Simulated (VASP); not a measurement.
# BeSn with PBE + D4: from relaxation to properties, part 4 of 4

Aim: relax BeSn, then compute properties on the relaxed cell. The cell is invented: it takes the structure of a Materials Project entry for MgZr (space group 123 there), with all of its atoms replaced by other elements, volume scaled by an estimate. It may not be a known or stable phase.

VASP 6.6.1, plane waves and PAW; the level of theory is named at each step.

Still holding for the runs below: The k-mesh is coarse for a metal.

So far. Step 6 (Band structure (PBE + D4)): There is no gap at this level. Step 7 (Total and projected DOS (PBE + D4)): The finer mesh and the other smearing move the Fermi level by -0.03 eV from the 7×7×6 run, a small shift, which tests the Fermi level alone. Of the states within 0.3 eV of the Fermi level, the largest shares in the PAW spheres are Sn p 17 %, Be p 13 % and Be s 8 %. The rest lies in smaller channels or between the spheres. The relaxed cell has a = 3.042, c = 3.799 Å (conventional setting).

The structure was built from a prototype and need not be the compound's stable phase.

## Step 8: Band structure (PBE + D4 + SOC)

This step: PBE with D4, spin-orbit coupling; plane waves and PAW (Sn_d, Be); invented cell (VASP 6.6.1).

The mesh alone shows little of the dispersion and can miss band extrema, so KPOINTS_OPT adds a path through the symmetry points after the self-consistent cycle. Spin-orbit coupling needs spinors and the noncollinear program, where each band holds one electron.

The input, INCAR:

```
SYSTEM = BeSn
PREC = Accurate
ENCUT = 400
EDIFF = 1E-06
NELM = 100
ISMEAR = -1
SIGMA = 0.05
LREAL = .FALSE.
ALGO = Normal
GGA = PE
IVDW = 13
LNONCOLLINEAR = .TRUE.
MAGMOM = 0 0 0 0 0 0
NBANDS = 28
GGA_COMPAT = .FALSE.
LASPH = .TRUE.
LSORBIT = .TRUE.
LORBIT = 11
LWAVE = .FALSE.
LCHARG = .FALSE.
```

The input, POSCAR:

```
BeSn
1.0
    3.0423725544      0.0000000000      0.0000000000
    0.0000000000      3.0423725544      0.0000000000
    0.0000000000      0.0000000000      3.7991708654
Sn Be
1 1
Direct
    0.5000000000      0.5000000000      0.5000000000
    0.0000000000      0.0000000000      0.0000000000
```

The input, KPOINTS:

```
Automatic mesh
0
Gamma
6 6 5
0 0 0
```

The input, KPOINTS_OPT:

```
Line mode
16
Line-mode
Reciprocal
  0.00000000   0.00000000   0.00000000 GAMMA
  0.00000000   0.50000000   0.00000000 X

  0.00000000   0.50000000   0.00000000 X
  0.50000000   0.50000000   0.00000000 M

  0.50000000   0.50000000   0.00000000 M
  0.00000000   0.00000000   0.00000000 GAMMA

  0.00000000   0.00000000   0.00000000 GAMMA
  0.00000000   0.00000000   0.50000000 Z

  0.00000000   0.00000000   0.50000000 Z
  0.00000000   0.50000000   0.50000000 R

  0.00000000   0.50000000   0.50000000 R
  0.50000000   0.50000000   0.50000000 A

  0.50000000   0.50000000   0.50000000 A
  0.00000000   0.00000000   0.50000000 Z

  0.00000000   0.50000000   0.00000000 X
  0.00000000   0.50000000   0.50000000 R

  0.50000000   0.50000000   0.00000000 M
  0.50000000   0.50000000   0.50000000 A
```

Potentials, in the order of the species: Sn_d and Be (PBE family, release 64).

On the command line:

```bash
$ mpirun -np 1 vasp_ncl
```

Output:

```text
[... set-up lines as in an earlier step ...]
 entering main loop
       N       E                     dE             d eps       ncg     rms          rms(c)
DAV:   1     0.119853674227E+03    0.11985E+03   -0.66012E+03  1764   0.142E+03
DAV:   2     0.783120593654E+01   -0.11202E+03   -0.10780E+03  1692   0.377E+02
DAV:   3    -0.585580044461E+01   -0.13687E+02   -0.13388E+02  2032   0.116E+02
DAV:   4    -0.631496724695E+01   -0.45917E+00   -0.45816E+00  1964   0.234E+01
DAV:   5    -0.632771026583E+01   -0.12743E-01   -0.12742E-01  2184   0.389E+00    0.235E+00
DAV:   6    -0.629448249367E+01    0.33228E-01   -0.33789E-02  2316   0.306E+00    0.135E+00
DAV:   7    -0.628607193381E+01    0.84106E-02   -0.12372E-02  2360   0.152E+00    0.655E-01
DAV:   8    -0.628521127660E+01    0.86066E-03   -0.66354E-04  2116   0.245E-01    0.151E-01
DAV:   9    -0.628490842841E+01    0.30285E-03   -0.27678E-04  2228   0.266E-01    0.220E-02
DAV:  10    -0.628490964831E+01   -0.12199E-05   -0.25613E-05  2088   0.537E-02    0.112E-02
DAV:  11    -0.628490927817E+01    0.37014E-06   -0.10757E-06  1628   0.124E-02
   1 F= -.69087865E+01 E0= -.69042821E+01  d E =-.900878E-02  mag=     0.0000     0.0000     0.0000
 Start KPOINTS_OPT (optional k-point list driver)
k-point batch [1-30\144]
       N       E                     dE             ncg
DAV:   1     0.523454462409E+03   -0.97688E+04     1788
DAV:   2    -0.282829996190E+04   -0.33518E+04     1708
DAV:   3    -0.324140015736E+04   -0.41310E+03     2032
DAV:   4    -0.325539756322E+04   -0.13997E+02     1940
DAV:   5    -0.325578781548E+04   -0.39025E+00     2184
DAV:   6    -0.325580105929E+04   -0.13244E-01     2216
DAV:   7    -0.325580144458E+04   -0.38529E-03     2296
DAV:   8    -0.325580144736E+04   -0.27716E-05     1772
DAV:   9    -0.325580144751E+04   -0.15749E-06     1172
[...]
k-point batch [121-144\144]
       N       E                     dE             ncg
DAV:   1     0.316114521109E+04   -0.14077E+05     1368
DAV:   2     0.425988721612E+03   -0.27352E+04     1388
DAV:   3     0.721669802744E+02   -0.35382E+03     1600
DAV:   4     0.603640973009E+02   -0.11803E+02     1544
DAV:   5     0.599999756328E+02   -0.36412E+00     1924
DAV:   6     0.599946231111E+02   -0.53525E-02     1724
DAV:   7     0.599944635464E+02   -0.15956E-03     1948
DAV:   8     0.599944622494E+02   -0.12970E-05     1268
DAV:   9     0.599944621487E+02   -0.10067E-06     1012
```

The job ended after 53 s (1 MPI rank of Intel Xeon 6975P-C (Granite Rapids), shared host; peak memory 0.22 GiB).

OUTCAR, selected parts (step 8):

```text
   k-points           NKPTS =     30   k-points in BZ     NKDIM =     30   number of bands    NBANDS=     28

   NELECT =      16.0000    total number of electrons

 E-fermi :   8.4414

 k-point     1 :       0.0000    0.0000    0.0000
  band No.  band energies     occupation
    ...
     10     -12.7528      1.00000
     11      -3.4545      1.00000
     12      -3.4545      1.00000
     13       6.1121      1.00000
     14       6.1121      1.00000
     15       9.1488      0.00000
     16       9.1488      0.00000
     17      11.0318      0.00000
     18      11.0318      0.00000
     19      11.2701      0.00000
    ...

  DFT-D4 for vdW energy calculation

  Edisp (eV):   -0.62388

  Total       0.44965     0.44965    -0.66050     0.00000     0.00000     0.00000
  in kB      20.48653    20.48653   -30.09326     0.00000     0.00000     0.00000
  external pressure =        3.63 kB  Pullay stress =        0.00 kB

  FREE ENERGIE OF THE ION-ELECTRON SYSTEM (eV)
  ---------------------------------------------------
  free  energy   TOTEN  =        -6.9087864659 eV

  energy  without entropy=       -6.8997776846  energy(sigma->0) =       -6.90428208

 Spin-Orbit-Coupling matrix elements
 Ion:    1  E_soc:     -0.1003332
 Ion:    2  E_soc:     -0.0000030

 magnetization (x)
# of ion       s       p       d       tot
------------------------------------------
    1       -0.000   0.000  -0.000  -0.000
    2        0.000  -0.000   0.000  -0.000
--------------------------------------------------
tot         -0.000  -0.000  -0.000  -0.000

 magnetization (y)
# of ion       s       p       d       tot
------------------------------------------
    1        0.000   0.000   0.000   0.000
    2       -0.000   0.000   0.000  -0.000
--------------------------------------------------
tot          0.000   0.000   0.000   0.000

 magnetization (z)
# of ion       s       p       d       tot
------------------------------------------
    1       -0.000  -0.000   0.000  -0.000
    2        0.000  -0.000   0.000  -0.000
--------------------------------------------------
tot         -0.000  -0.000   0.000  -0.000

[... 7 parts as in an earlier step ...]

[... 10 further parts left out ...]
```

LASPH is on here and off in scalar runs of this session, so a comparison with those holds both changes.

This step gave:

| Property | Result |
| --- | --- |
| bands | 28 |
| irreducible k-points | 30 |
| free energy (TOTEN) | -6.909 eV |
| Fermi energy | 8.441 eV |
| pressure | 0.3627 GPa |

On-site spin-orbit energy by atom:

```tsv
atom	on-site spin-orbit energy (eV)
Sn1	-0.100
Be2	0.000
```

The electronic bands at the labelled points (eV, zero at the Fermi level; # counts the bands kept in this run, so #1 is VASP's band 11):

```tsv
point	#5	#6	#7	#8	#9	#10	#11	#12
Γ	0.71	0.71	2.59	2.59	2.83	2.83	7.07	7.07
0.47 of the way	-1.31	-1.31	1.33	1.33	3.65	3.65	7.26	7.26
X	1.99	1.99	2.13	2.13	3.24	3.24	4.06	4.06
0.53 of the way	0.70	0.70	1.87	1.87	2.83	2.83	3.30	3.30
M	-3.98	-3.98	-0.97	-0.97	3.68	3.68	4.86	4.86
0.53 of the way	-0.63	-0.63	-0.33	-0.33	1.99	1.99	6.66	6.66
Γ	0.71	0.71	2.59	2.59	2.83	2.83	7.07	7.07
0.53 of the way	3.38	3.38	3.63	3.63	4.79	4.79	7.64	7.64
Z	5.24	5.24	5.26	5.26	5.43	5.43	5.99	5.99
0.53 of the way	-0.92	-0.92	0.69	0.69	5.86	5.86	7.02	7.02
R	-4.57	-4.57	-2.46	-2.46	6.52	6.52	8.26	8.26
0.47 of the way	-3.59	-3.59	-1.90	-1.90	3.71	3.71	4.05	4.05
A	-1.77	-1.77	-0.40	-0.40	-0.38	-0.38	-0.05	-0.05
0.47 of the way	0.18	0.18	0.43	0.43	1.13	1.13	2.11	2.11
Z	5.24	5.24	5.26	5.26	5.43	5.43	5.99	5.99
jump to X	1.99	1.99	2.13	2.13	3.24	3.24	4.06	4.06
0.53 of the way	-2.27	-2.27	-0.83	-0.83	6.34	6.34	7.22	7.22
R	-4.57	-4.57	-2.46	-2.46	6.52	6.52	8.26	8.26
jump to M	-3.98	-3.98	-0.97	-0.97	3.68	3.68	4.86	4.86
0.53 of the way	-3.18	-3.18	-0.56	-0.56	1.78	1.78	2.04	2.04
A	-1.77	-1.77	-0.40	-0.40	-0.38	-0.38	-0.05	-0.05
```

Of the projections kept (Sn, Be), the largest for each band there, as a share of the weight inside these atoms' spheres; weight between the spheres isn't counted:

```tsv
point	#5	#6	#7	#8	#9	#10	#11	#12
Γ	Sn 0.53	Sn 0.53	Sn 0.54	Sn 0.54	Sn 0.50	Sn 0.50	Sn 1.00	Sn 1.00
X	Sn 1.00	Sn 1.00	Be 0.76	Be 0.76	Sn 0.52	Sn 0.52	Be 0.58	Be 0.58
M	Sn 0.73	Sn 0.73	Be 0.74	Be 0.74	Be 1.00	Be 1.00	Sn 0.62	Sn 0.62
Γ	Sn 0.53	Sn 0.53	Sn 0.54	Sn 0.54	Sn 0.50	Sn 0.50	Sn 1.00	Sn 1.00
Z	Be 0.88	Be 0.88	Be 0.88	Be 0.88	Sn 1.00	Sn 1.00	Sn 1.00	Sn 1.00
R	Sn 0.62	Sn 0.62	Be 0.81	Be 0.81	Be 1.00	Be 1.00	Be 0.59	Be 0.59
```

At these settings, which differ from those of the relaxation, the cell is under a pressure of 0.4 GPa.

## Step 9: Outcome

```
relaxed volume                            : 17.58 Å³/atom
relaxed conventional cell a, b, c         : 3.042, 3.042, 3.799 Å
space group after relaxing, within 0.02 Å : P4/mmm (No. 123)
band gap                                  : none, a metal
DOS at the Fermi level                    : 0.828 states/eV/cell
band gap (PBE + D4 + SOC)                 : none, a metal
```

In words: With PBE + D4, BeSn relaxes to 17.58 Å³/atom in space group P4/mmm (held by the symmetry of the run) and comes out as a metal. Band structure (PBE + D4): Of the bands kept, 3 cross the Fermi level on this path. Band structure (PBE + D4 + SOC): Of the bands kept, 8 cross the Fermi level on this path (spinor bands, one electron each). LASPH was switched on together with spin-orbit coupling, so shifts put down to the coupling hold both changes, and that of the mesh where it differs. The k-sampling is coarse for a metal, so the Fermi level, pressures and the shape of the cell carry errors. No search among competing phases was made. All values are for a static lattice at zero temperature.

[Lines on the potential files, build, host, timing and source positions are cut from VASP's logs without a mark.]

[Logs are printed without paths, hosts, clocks, repeated set-up lines and the standing remarks that a program may print on its own settings, such as how far it seeks lower states.]

[Hosts, paths, dates, database ids (printed as entryN), source tags and the programs' standing remarks are cut or masked in the printed files.]

[In band tables of VASP the shares of atoms and orbitals are scaled to a sum of 1 inside the atoms' spheres.]
